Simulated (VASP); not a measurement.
# Ti2OsPt5: accuracy against cost in the smearing and plane-wave cutoff, part 6 of 6

Aim: find what the smearing and plane-wave cutoff change for Ti2OsPt5, and what they cost. The series runs use PBE, on a cell relaxed with PBE. The cell is invented: it takes the structure of COD entry 1539263, TiPt3 (space group 221 there), with some of its atoms replaced by other elements, volume scaled by an estimate. It may not be a known or stable phase.

VASP 6.6.1; PBE; plane waves and PAW (Pt, Os, Ti_sv); invented cell.

So far. Step 21 (Plane-wave cutoff: ENCUT = 360): Against the run before the energy moves by +0.30 meV an atom and the pressure by +0.20 GPa, after 17 cycles in 71 s. The relaxed cell has a = 5.509, c = 7.975 Å (conventional setting).

The structure was built from a prototype and need not be the compound's stable phase.

## 22. Plane-wave cutoff: ENCUT = 440 (continued)

OUTCAR, selected parts (step 22):

```text
  Total        0.0941986      0.0941986      0.1496430      0.0000000      0.0000000      0.0000000
  in kB        1.2470612      1.2470612      1.9810700      0.0000000      0.0000000      0.0000000
  external PRESSURE =       1.4917308 kB  Pullay stress =       0.0000000 kB

 POSITION                                       TOTAL-FORCE (eV/Angst)
 -----------------------------------------------------------------------------------
      0.00000      0.00000      3.98763        -0.000000      0.000000     -0.000000
      1.37726     -1.37726      1.99381         0.000000     -0.000000      0.000000
     -1.37726      1.37726      1.99381        -0.000000     -0.000000      0.000000
      1.37726      1.37726      1.99381        -0.000000     -0.000000      0.000000
      1.37726      1.37726     -1.99381         0.000000     -0.000000      0.000000
      0.00000      0.00000      0.00000        -0.000000     -0.000000      0.000000
      2.75452      0.00000      0.00000        -0.000000     -0.000000      0.000000
      0.00000      2.75452      0.00000        -0.000000     -0.000000      0.000000
 -----------------------------------------------------------------------------------
    total drift:                                0.000000     -0.000000      0.000000

  FREE ENERGIE OF THE ION-ELECTRON SYSTEM (eV)
  ---------------------------------------------------
  free  energy   TOTEN  =       -63.2733654164 eV

  energy  without entropy=      -63.2373549576  energy(sigma->0) =      -63.25536019

[... 1 part as in an earlier step ...]

[... 2 further parts left out ...]
[key lines of the parts left out:]
E-fermi :  10.7028
```

Against the run before the energy moves by -2.76 meV an atom and the pressure by +0.54 GPa, after 17 cycles in 1.9 min.

## 23. Plane-wave cutoff: ENCUT = 550

Contents of INCAR:

```
SYSTEM = Ti2OsPt5
PREC = Accurate
ENCUT = 550
EDIFF = 1E-06
NELM = 100
ISMEAR = -1
SIGMA = 0.05
LREAL = .FALSE.
ALGO = Normal
GGA = PE
LORBIT = 11
LWAVE = .FALSE.
LCHARG = .FALSE.
KPAR = 4
ISIF = 2
```

Contents of POSCAR:

```
Ti2OsPt5
1.0
   -2.7545222433      2.7545222433      3.9876287078
    2.7545222433     -2.7545222433      3.9876287078
    2.7545222433      2.7545222433     -3.9876287078
Pt Os Ti
5 1 2
Direct
    0.5000000000      0.5000000000      0.0000000000
    0.0000000000      0.5000000000      0.0000000000
    0.5000000000      0.0000000000      0.0000000000
    0.5000000000      0.5000000000      0.5000000000
    0.0000000000      0.0000000000      0.5000000000
    0.0000000000      0.0000000000      0.0000000000
    0.0000000000      0.5000000000      0.5000000000
    0.5000000000      0.0000000000      0.5000000000
```

Contents of KPOINTS:

```
Automatic mesh
0
Gamma
7 7 7
0 0 0
```

Potentials, in the order of the species: Pt, Os and Ti_sv (PBE family, release 64).

Run with:

```
$ mpirun -np 4 vasp_std
```

Output:

```text
[... set-up lines as in an earlier step ...]
 entering main loop
       N       E                     dE             d eps       ncg     rms          rms(c)
DAV:   1     0.908225411219E+03    0.90823E+03   -0.41461E+04  3968   0.190E+03
DAV:   2     0.469835609054E+02   -0.86124E+03   -0.82957E+03  3998   0.530E+02
DAV:   3    -0.606624227189E+02   -0.10765E+03   -0.10138E+03  6220   0.157E+02
DAV:   4    -0.694513995427E+02   -0.87890E+01   -0.86543E+01  5927   0.412E+01
[...]
DAV:  14    -0.632791226801E+02    0.81416E-05   -0.30688E-04  5651   0.905E-02    0.154E-02
DAV:  15    -0.632791258230E+02   -0.31429E-05   -0.27763E-05  5854   0.294E-02    0.108E-02
DAV:  16    -0.632791262824E+02   -0.45942E-06   -0.27194E-06  3991   0.856E-03
   1 F= -.63279126E+02 E0= -.63261118E+02  d E =-.360169E-01
```

It took 2.5 min on 4 MPI ranks of Intel Xeon Platinum 8488C (Sapphire Rapids), shared host; peak memory 1.9 GiB; 10 min of CPU time.

Parts of OUTCAR (step 23):

```text
  Total        0.0917033      0.0917033      0.1451801      0.0000000      0.0000000      0.0000000
  in kB        1.2140273      1.2140273      1.9219863      0.0000000      0.0000000      0.0000000
  external PRESSURE =       1.4500137 kB  Pullay stress =       0.0000000 kB

 POSITION                                       TOTAL-FORCE (eV/Angst)
 -----------------------------------------------------------------------------------
      0.00000      0.00000      3.98763         0.000000     -0.000000     -0.000000
      1.37726     -1.37726      1.99381        -0.000000      0.000000     -0.000000
     -1.37726      1.37726      1.99381        -0.000000      0.000000      0.000000
      1.37726      1.37726      1.99381        -0.000000      0.000000     -0.000000
      1.37726      1.37726     -1.99381        -0.000000      0.000000      0.000000
      0.00000      0.00000      0.00000        -0.000000      0.000000      0.000000
      2.75452      0.00000      0.00000        -0.000000      0.000000     -0.000000
      0.00000      2.75452      0.00000         0.000000     -0.000000      0.000000
 -----------------------------------------------------------------------------------
    total drift:                                0.000000     -0.000000      0.000000

  FREE ENERGIE OF THE ION-ELECTRON SYSTEM (eV)
  ---------------------------------------------------
  free  energy   TOTEN  =       -63.2791262824 eV

  energy  without entropy=      -63.2431093673  energy(sigma->0) =      -63.26111782

[... 1 part as in an earlier step ...]

[... 2 further parts left out ...]
[key lines of the parts left out:]
E-fermi :  10.7024
```

Against the run before the energy moves by -0.72 meV an atom while the pressure stays within 0.01 GPa, after 16 cycles in 2.5 min.

## 24. The plane-wave cutoff series as a table

This step: convergence of PBE results with the cutoff; plane waves and PAW; invented cell (VASP 6.6.1).

Derived from the runs above.

Differences are taken from the run with ENCUT = 550. Results of the series, by row:

| setting | status | energy less the reference (meV/atom) | pressure (GPa) | SCF cycles | wall time (s) |
| --- | --- | --- | --- | --- | --- |
| ENCUT = 160 | converged | 381.2 | -155.9 | 17 | 19.4 |
| ENCUT = 210 | converged | 47.53 | -19.98 | 16 | 40 |
| ENCUT = 250 | converged | 2.099 | -1.367 | 16 | 50 |
| ENCUT = 270 | converged | 0.1284 | -0.2921 | 16 | 50 |
| ENCUT = 320 | converged | 3.173 | -0.5844 | 17 | 62 |
| ENCUT = 360 | converged | 3.477 | -0.3879 | 17 | 71 |
| ENCUT = 440 | converged | 0.7197 | 0.1492 | 17 | 114 |
| ENCUT = 550 | converged | 0 | 0.145 | 16 | 153 |

## 25. Results

```
spread of the pressure over the smearing                                          : 4.87 GPa
spread of the energy over the smearing                                            : 29.8 meV/atom
plane-wave cutoff from which the energy stays within 10 meV/atom of the reference : ENCUT = 250
plane-wave cutoff from which the energy stays within 1 meV/atom of the reference  : ENCUT = 440
plane-wave cutoff from which the pressure stays within 0.2 GPa of the reference   : ENCUT = 440
spread of the pressure over the plane-wave cutoff                                 : 156 GPa
spread of the energy over the plane-wave cutoff                                   : 381 meV/atom
```

The usual rule keeps the entropy term T·S under 1 meV an atom, which holds, of the widths tried, up to 0.01 eV for Fermi-Dirac and 0.2 eV for first-order Methfessel-Paxton. That rule is made for Methfessel-Paxton; with the other schemes the zero-width estimate is the energy to use. Farthest in energy from the narrowest smearing lies ISMEAR = -1, SIGMA = 0.5 (+27.9 meV an atom, +4.72 GPa). On a fixed mesh a narrow width is not the exact answer for a metal: it samples the Fermi surface more noisily. From ENCUT = 440 on, the energy stays within 1 meV an atom of the reference, at 75 % of its time. The pressure holds within 0.2 GPa from ENCUT = 440 on. These cutoffs are 0.6 to 2 times the default of the data sets, about 270 eV; at the default the run is off by +0.1 meV an atom, -0.44 GPa, and at 1.3 times by +3.5 meV an atom, -0.53 GPa. Energy differences between like cells converge faster than these totals. For the plane-wave cutoff, differences are taken from the run with ENCUT = 550, which is itself not the exact limit. Forces vanish by symmetry in this cell, so the series can't test them. The runs at ENCUT = 160; ENCUT = 210 are over 30 meV an atom or 2 GPa off and describe the material poorly.

## Going back: too few bands and LASPH was left off

The run discussed here is from an earlier part, so its input isn't shown above.

The log of the single point of Ti2OsPt5 at PBE with SIGMA = 0.5 and ISMEAR = -1 has this warning:

```text
 -----------------------------------------------------------------------------
|                                                                             |
|           W    W    AA    RRRRR   N    N  II  N    N   GGGG   !!!           |
|           W    W   A  A   R    R  NN   N  II  NN   N  G    G  !!!           |
|           W    W  A    A  R    R  N N  N  II  N N  N  G       !!!           |
|           W WW W  AAAAAA  RRRRR   N  N N  II  N  N N  G  GGG   !            |
|           WW  WW  A    A  R   R   N   NN  II  N   NN  G    G                |
|           W    W  A    A  R    R  N    N  II  N    N   GGGG   !!!           |
|                                                                             |
|     Your highest band is occupied at some k-points! Unless you are          |
|     performing a calculation for an insulator or semiconductor, without     |
|     unoccupied bands, you have included TOO FEW BANDS!! Please increase     |
|     the parameter NBANDS in file INCAR to ensure that the highest band      |
|     is unoccupied at all k-points. It is always recommended to include      |
|     a few unoccupied bands to accelerate the convergence of                 |
|     molecular-dynamics runs (even for insulators or semiconductors),        |
|     since the presence of unoccupied bands improves wavefunction            |
|     prediction and helps to suppress 'band-crossings'.                      |
|                                                                             |
 -----------------------------------------------------------------------------
```

With 49 bands, the top one's occupation isn't zero at some k points. With no empty band above it, the run can't tell whether further states should be occupied. If they should, the Fermi level and all that follows from it are off.

The input of the same run doesn't set LASPH, which is off by default. Inside the PAW spheres, exchange and correlation then miss part of what the density's non-spherical shape contributes. That usually matters most for d and f shells, such as those of Pt, Os and Ti, and VASP doesn't warn of it.

The rerun has more bands and turns LASPH on. Changes to INCAR:

```diff
+NBANDS = 80
+LASPH = .TRUE.
```

The runs side by side:

| run | bands | LASPH | pressure (GPa) | wall time |
| --- | --- | --- | --- | --- |
| first run | 49 | off | 4.72 | 2.7 min |
| the same again | 49 | off | 4.72 | 86 s |
| test | 64 | on | 4.98 | 54 s |
| rerun | 80 | on | 4.99 | 60 s |

The last step of the series changes these results by at most 0.01 GPa, which is about how well the rerun is converged in these settings. The warning on the bands is gone from the rerun's log. The first run was on 4 MPI ranks of Intel Xeon Platinum 8488C (Sapphire Rapids), shared host. The new runs used another build of VASP 6.6.1, on 4 MPI ranks of AMD EPYC (Zen 4) in a virtual machine, shared host.

These results rest on several runs, and are worked out again from their reruns, with all of each rerun's changes:

| result | first | from the reruns | change |
| --- | --- | --- | --- |
| energy less the reference, ISMEAR = -1, SIGMA = 0.5 (meV/atom) | 27.9 | 35.0 | +7.2 |

With all the reruns' changes together, the energy less the reference, ISMEAR = -1, SIGMA = 0.5 comes to 35.0 meV/atom in place of 27.9. These values supersede the first ones. Other numbers and conclusions that rest on the first run may be off too.

[Lines on the potential files, build, host, timing and source positions are cut from VASP's logs without a mark.]

[Logs are printed without paths, hosts, clocks, repeated set-up lines and the standing remarks that a program may print on its own settings, such as how far it seeks lower states.]

[Hosts, paths, dates, database ids (printed as entryN), source tags and the programs' standing remarks are cut or masked in the printed files.]

[In band tables of VASP the shares of atoms and orbitals are scaled to a sum of 1 inside the atoms' spheres.]
